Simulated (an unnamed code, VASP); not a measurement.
# TiSe2: VASP beside the unnamed code, part 2 of 2

Wanted: the spread between two codes on one cell, functional and k mesh. The cell is taken from a series of runs on this material, whose earlier steps may have relaxed, scaled, displaced or heated it; both programs get it as it stands.

VASP 6.6.1 and the unnamed code.

So far: The starting structure; VASP: zone-centre phonons, PBEsol.

## Step 3: unnamed code: zone-centre phonons, PBEsol

Level of this step: the unnamed code beside VASP: Kohn-Sham DFT, plane waves, PBEsol (unnamed code).

The unnamed code runs on its PAW soft_1 files.

The same cell, functional, mesh and smearing now go to the unnamed code, which takes its cutoff from its data sets.

Input file input.yaml:

```yaml
crystal:
  lattice:
    - [3.466020114, 0.0, 0.0]
    - [-1.733010057, 3.0616946981, 0.0]
    - [0.0, 0.0, 29.9272]
  atoms:
    - { symbol: Ti, position: [0.0, 0.0, 0.3341441899] }
    - { symbol: Se, position: [0.3318626124, 0.6637252247, 0.3854639] }
    - { symbol: Se, position: [0.6681373876, 0.3362747753, 0.2828244798] }
  periodic: [true, true, false]
kpoints:
  mp_grid: { grid: [15, 15, 1] }
hamiltonian:
  xc: pbesol
  pseudopotentials: { kind: paw, paw: { folder: soft_1 }, xc_functional: pbe }
scf:
  occupations: { method: methfessel_paxton, width: 0.2 }
output:
  eigenvalues: true
phonons:
  method: dfpt
```

Launch:

```sh
$ dft run input.yaml --threads 4 --pin off --max-ram 16384MiB --backend cpu --events-out ev --progress --plain --runs-dir out
```

Numbers of over 12 decimals in the logs are rounded to 6 here.

The program printed:

```text
Warning: crystal.symmetry: narrowed to the stabiliser of the run's FFT grids — unitary ops 4 → 2. A phonons.method: dfpt run fills in the rows of the dynamical matrix that it does not solve by its symmetry operations, which is exact only for operations that map its FFT grids onto themselves: filled in by any other, the frequencies could depend on the order in which like atoms are typed, or, by more than the grids' own error, on where the crystal sits among the grids' points. Excluded: 2 operations. The run can therefore solve more perturbations, solve them on more k-points, or both, and cost more. [rest of the remark cut]
Engine: dft, aarch64-unknown-linux-gnu
Pseudopotentials: kind: paw
Pseudopotential: Ti, paw, valence charge 12, recommended cutoff 420 eV (normal), soft_1/Ti.paw
Pseudopotential: Se, paw, valence charge 16, recommended cutoff 420 eV (normal), soft_1/Se.paw
Functional definition: PBEsol
  exchange = pbesol_x
  correlation = pbesol_c
Crystal: 3 atoms, lattice volume = 317.584 Å³
Basis set: ecut = 420 eV, 6183 PW (Γ), exchange–correlation on 48×48×432 points (8 copies of the dense FFT grid, shifted against one another)
Bands: 27, of which v1, the nominal top of the filled ones, is band 22 counted from 1 (21 counted from 0)
Symmetry: 4 space group operations
k-points: 64 of 225 (irreducible under 2 space group operations, time reversal used)
Non-local potential: Ti, projectors of the file, l = 0: 3, l = 1: 2, l = 2: 3, l = 3: 1
Non-local potential: Se, projectors of the file, l = 0: 2, l = 1: 2, l = 2: 3, l = 3: 1
PAW form: soft (Blöchl's): semilocal exchange-correlation on the pseudo side does not see the compensation charge
PAW frozen core: Ti, regenerated for the run's functional, and the local potential with it (the file was generated under x = pbe(κ = 0.804, μ = 0.219515), c = pbe(β = 0.066725))
PAW frozen core: Se, regenerated for the run's functional, and the local potential with it (the file was generated under x = pbe(κ = 0.804, μ = 0.219515), c = pbe(β = 0.066725))
PAW one-centre angular grid: Ti, 590 points (default); XC on 64 Gauss nodes
PAW one-centre angular grid: Se, 590 points (default); XC on 64 Gauss nodes
Initial density: superposition of atomic densities (neutral atoms: chi_scale 0, normalization atom)
Initial wavefunctions: pseudopotential atomic-orbital guess
Functional: x = pbesol(κ = 0.804, μ = 0.123457), c = pbesol(β = 0.046)
SCF iter   1: F=—  HF=-13326.242784 eV  |F-HF|=—  |Δ(HF+E_count)|=         —  Δρ=2.31e-2  dr2=2.09e0  ethr=3.10e-3  ⟨swp⟩=11.2  Hψ=9958  notcnv=0
preconditioner: auto → LDOS  [metal: Δε(μ)=0.099 eV  Ē_g=7.683 eV  σ=0.200 eV  W_gap=0.38  n_scr=18 (ndim 8)  ℏωp=8.3 eV  f_vac=0.765  D(μ)=0.46/eV (n_scr^D=4)  β→1.0]
SCF iter   2: F=—  HF=-13326.773203 eV  |F-HF|=—  |Δ(HF+E_count)|=   5.30e-1  S|Δr|=    0.00e0  Δρ=3.49e-2  dr2=4.96e0  ethr=3.10e-3  ⟨swp⟩=4.1  Hψ=4876  notcnv=0  defer=6  recentre
SCF iter   3: F=—  HF=-13325.727439 eV  |F-HF|=—  |Δ(HF+E_count)|=    1.05e0  S|Δr|=    0.00e0  Δρ=9.46e-3  dr2=4.22e-1  ethr=3.10e-3  ⟨swp⟩=3.8  Hψ=4380  notcnv=0  defer=6
SCF iter   4: F=—  HF=-13325.670099 eV  |F-HF|=—  |Δ(HF+E_count)|=   5.73e-2  S|Δr|=    0.00e0  Δρ=1.94e-3  dr2=1.64e-2  ethr=9.60e-4  ⟨swp⟩=2.8  Hψ=2952  notcnv=0  defer=6
SCF iter   5: F=—  HF=-13325.664393 eV  |F-HF|=—  |Δ(HF+E_count)|=   5.71e-3  S|Δr|=    0.00e0  Δρ=2.86e-4  dr2=1.05e-4  ethr=3.74e-5  ⟨swp⟩=3.0  Hψ=2947  notcnv=0  defer=6
SCF iter   6: F=—  HF=-13325.664445 eV  |F-HF|=—  |Δ(HF+E_count)|=   5.19e-5  S|Δr|=    0.00e0  Δρ=2.91e-5  dr2=2.67e-6  ethr=2.38e-7  ⟨swp⟩=3.5  Hψ=3630  notcnv=0  defer=6
SCF iter   7: F=—  HF=-13325.664499 eV  |F-HF|=—  |Δ(HF+E_count)|=   5.40e-5  S|Δr|=    0.00e0  Δρ=7.47e-6  dr2=1.63e-7  ethr=6.07e-9  ⟨swp⟩=3.0  Hψ=3531  notcnv=0  defer=6
SCF iter   8: F=—  HF=-13325.664499 eV  |F-HF|=—  |Δ(HF+E_count)|=   4.54e-7  S|Δr|=    0.00e0  Δρ=2.33e-6  dr2=2.82e-8  ethr=3.71e-10  ⟨swp⟩=3.9  Hψ=4113  notcnv=0  defer=6
SCF iter   9: F=—  HF=-13325.664499 eV  |F-HF|=—  |Δ(HF+E_count)|=   2.37e-8  S|Δr|=    0.00e0  Δρ=5.88e-7  dr2=2.10e-9  ethr=6.42e-11  ⟨swp⟩=3.3  Hψ=3554  notcnv=0  defer=6
SCF iter  10: F=-13325.664499 eV  HF=-13325.664499 eV  |F-HF|=6.37e-10  |Δ(HF+E_count)|=   5.33e-9  S|Δr|=    0.00e0  Δρ=5.21e-8  dr2=7.61e-12  ethr=1.00e-12  ⟨swp⟩=14.2  Hψ=14804  notcnv=0
SCF 1 converged in 10 iterations: F = -13325.664499 eV  dr2 = 7.61e-12
  greatest PAW one-centre occupation: 1.000 electrons in one spin orbital (limit 2), on the Se atom at site 2 (counted from 0), in its partial waves of l = 2
DFPT response loops at Γ: preconditioner auto → none (partly filled bands, converged f_vac=0.773); β = 0.50; Broyden in place of MSR1
SCF converged after 10 iterations
Stability not checked: this state was not tested for a lower state beside it, because cold or Methfessel-Paxton smearing, or corrected tetrahedra, fill the levels in a way that the test cannot read (fill_not_monotonic; see scf.lower_state_search)
Free energy (F): -13325.664499 eV
Harris-Foulkes:  -13325.664499 eV  (|F-HF|=6.37e-10)
Internal energy: -13325.665824 eV  (E = F + TS)
E sigma→0 (E₀):  -13325.664830 eV
Entropy (-TS):   0.001324 eV (0.441 meV/atom)
Fermi energy:    -5.351804 eV
Step filling:    the computed levels leave a gap of 0.0271 eV = 0.1 smearing widths at the electron count; against every level under it full and every level over it empty, smearing changes F+E_penalty+E_count by -0.017 meV and its σ→0 estimate by -0.348 meV
--- Per-component energies (eV) ---
  E_band       = -1579.340770
  E_kinetic    = 501.207345
  E_local      = -103153.202942  (includes V_loc(G=0)·N_el)
  E_nonlocal   = -644.723010
  E_hartree    = 51296.784845
  E_xc         = -284.666120
  E_vxc        = -325.941306  (∫ρ·V_xc dr)
  E_paw        = -5188.828253  (= ΣΔE_a)
  E_vpaw       = -550.249852  (= ΣTr[D̂ρ^β])
  E_aug_tail   = -0.000799  (compensation charges beyond the density's cutoff)
  E_ewald      = 44145.606822
  E_core_change = 2.156288  (= ΣΔE_core)
  E_smearing   = 0.001324  (= −TS)
  E_closure    = -0.000000  (closes the sum)
  Σ components = -13325.664499   (vs F -13325.664499, Δ=0.00e0)
--- Band table (eV; the first three rows and the last of 64) ---
  k-point 0: bands = [... 18 lower, -7.4906, -6.7904, -4.9209, -4.8648, -4.8327, -4.7154, -4.5244, -1.7153, ... 1 higher]
  k-point 1: bands = [... 18 lower, -7.4755, -6.6122, -5.5690, -5.2051, -4.7622, -4.3673, -4.2777, -2.0047, ... 1 higher]
  k-point 2: bands = [... 18 lower, -7.4381, -6.5167, -6.3543, -5.6035, -4.8343, -4.0474, -4.0184, -2.4969, ... 1 higher]
  k-point 63: bands = [... 18 lower, -8.1716, -7.9879, -7.7768, -7.0185, -4.4794, -4.0077, -3.6119, -2.7944, ... 1 higher]
--- Phonons (Γ-DFPT): 9 representative perturbations + reference, on 64 of 225 k-points (Σ response iterations 42) ---
  ASR residual: 6.329e-5 → 0.000e0 eV/Å²; symmetrization residual: 7.447e-6 eV/Å²
  The last average, over the group as it would stand without the narrowing to the FFT grids, took up to 2.934e-6 eV/Å² of the zone centre's force constants
  ASR residual per site (eV/Å²): 6.33e-5 1.62e-5 1.10e-5
  Γ frequencies (cm⁻¹): 0.00 0.00 0.00 129.99 132.55 136.60 137.38 191.84 301.33
  non-analytic LO–TO correction: not included (Born effective charges unavailable; polar crystals: no LO–TO splitting at Γ)
```

Run time: 4.9 min. Hardware: 4 threads of Arm Neoverse N1, shared host; peak memory 2.1 GiB.

## Step 4: Differences

Known differences besides the potentials themselves: the unnamed code cuts the interaction across the vacuum, VASP repeats the sheet with a dipole correction (LDIPOL); the data sets hold 44 valence electrons in the unnamed code (on its PAW soft_1 files) and 24 in VASP; the cutoff is 420 eV in the unnamed code and 500 eV in VASP; the unnamed code makes its cores anew for this functional, VASP keeps those of its PBE data sets. Total energies have different zeros and are not compared.

Compared:

| quantity | unnamed code | VASP | difference |
| --- | --- | --- | --- |
| frequency 1 of the sorted lists (cm⁻¹) | 0.0 | -139.8 | +139.8 |

That frequency is where the two lists differ most. Here are all the zone-centre modes by rising frequency (cm⁻¹; imaginary ones negative). Three are rigid translations and should lie at zero:

| program | modes |
| --- | --- |
| unnamed code | 0.0, 0.0, 0.0, 130.0, 132.6, 136.6, 137.4, 191.8, 301.3 |
| VASP | -139.8, -0.9, -0.1, 133.5, 136.5, 136.9, 138.0, 192.3, 433.0 |

Not compared: the zone-centre modes one by one (VASP has an acoustic mode far from zero). Where the cell holds vacuum, a pressure given here is an average over it and none of the material.

## Step 5: Summary of results

- difference in frequency 1 of the sorted lists (zone-centre phonons, PBEsol): 140 cm⁻¹

The difference in frequency 1 of the sorted lists is 140 cm⁻¹ (zone-centre phonons, PBEsol). The data sets hold unlike numbers of valence electrons (44 in the unnamed code and 24 in VASP), so part of the differences may come from the potentials. What causes the difference of the zone-centre phonons, PBEsol pair stays open here. Such differences can come from data sets, numerical settings and the points named under the comparisons, not from the functional's error against experiment.

## Correction: the dipole correction in a response run

The run discussed here is from an earlier part, so its input isn't shown above.

The input of VASP's phonon run of TiSe2 at PBEsol combines linear response (IBRION = 8) with the dipole correction (LDIPOL). VASP doesn't warn of that, but in this version the combination can spoil the modes that move atoms along the normal. The modes show it: a free slab can be moved in any direction at no cost, so three of them must be zero, yet only two lie within 10 cm⁻¹ of zero.

The rerun leaves the dipole correction out. Changes to INCAR:

```diff
-LDIPOL = .TRUE.
-IDIPOL = 3
-DIPOL = 0.5 0.5 0.334
-LVHAR = .TRUE.
-KPAR = 2
+KPAR = 16
```

KPAR shares the k points among the ranks. Before and after:

| run | LDIPOL |
| --- | --- |
| first run | on |
| rerun | off |
| finite displacements | on |

The modes in cm⁻¹, with imaginary ones negative and each column sorted, so that a row need not be the same vibration throughout:

| no. | first run | rerun | finite displacements | unnamed code, unchanged |
| --- | --- | --- | --- | --- |
| 1 | -139.8 | -0.5 | -0.4 | 0.0 |
| 2 | -0.9 | -0.4 | -0.4 | 0.0 |
| 3 | -0.1 | -0.1 | 0.0 | 0.0 |
| 4 | 133.5 | 132.8 | 132.7 | 130.0 |
| 5 | 136.5 | 135.3 | 135.2 | 132.6 |
| 6 | 136.9 | 136.9 | 137.1 | 136.6 |
| 7 | 138.0 | 138.0 | 137.9 | 137.4 |
| 8 | 192.3 | 192.2 | 192.1 | 191.8 |
| 9 | 433.0 | 302.2 | 302.2 | 301.3 |

Finite displacements (IBRION = 6) are an independent check, and do work with the dipole correction. Row by row, the rerun and that check differ by at most 0.2 cm⁻¹. The first run was on 2 MPI ranks of Intel Xeon Platinum 8375C at 2.90GHz (Ice Lake), shared host. The new runs used another build of VASP 6.6.1, on 16 MPI ranks of AMD EPYC (Zen 4) in a virtual machine, shared host.

Row by row, the first run and the rerun differ most at no. 1 (-139.8 against -0.5 cm⁻¹) and no. 9 (433.0 against 302.2 cm⁻¹). Row by row, the rerun and the unnamed code differ by at most 2.9 cm⁻¹. These values supersede the first ones. Other numbers and conclusions above still rest on the first settings, and may be off too.

[Lines on the potential files, build, host, timing and source positions are cut from VASP's logs without a mark.]

[Logs are printed without paths, hosts, clocks, repeated set-up lines and the standing remarks that a program may print on its own settings, such as how far it seeks lower states.]

[Hosts, paths, dates, database ids (printed as entryN), source tags and the programs' standing remarks are cut or masked in the printed files.]

[VASP runs that did not converge can be left out without a line of their own.]
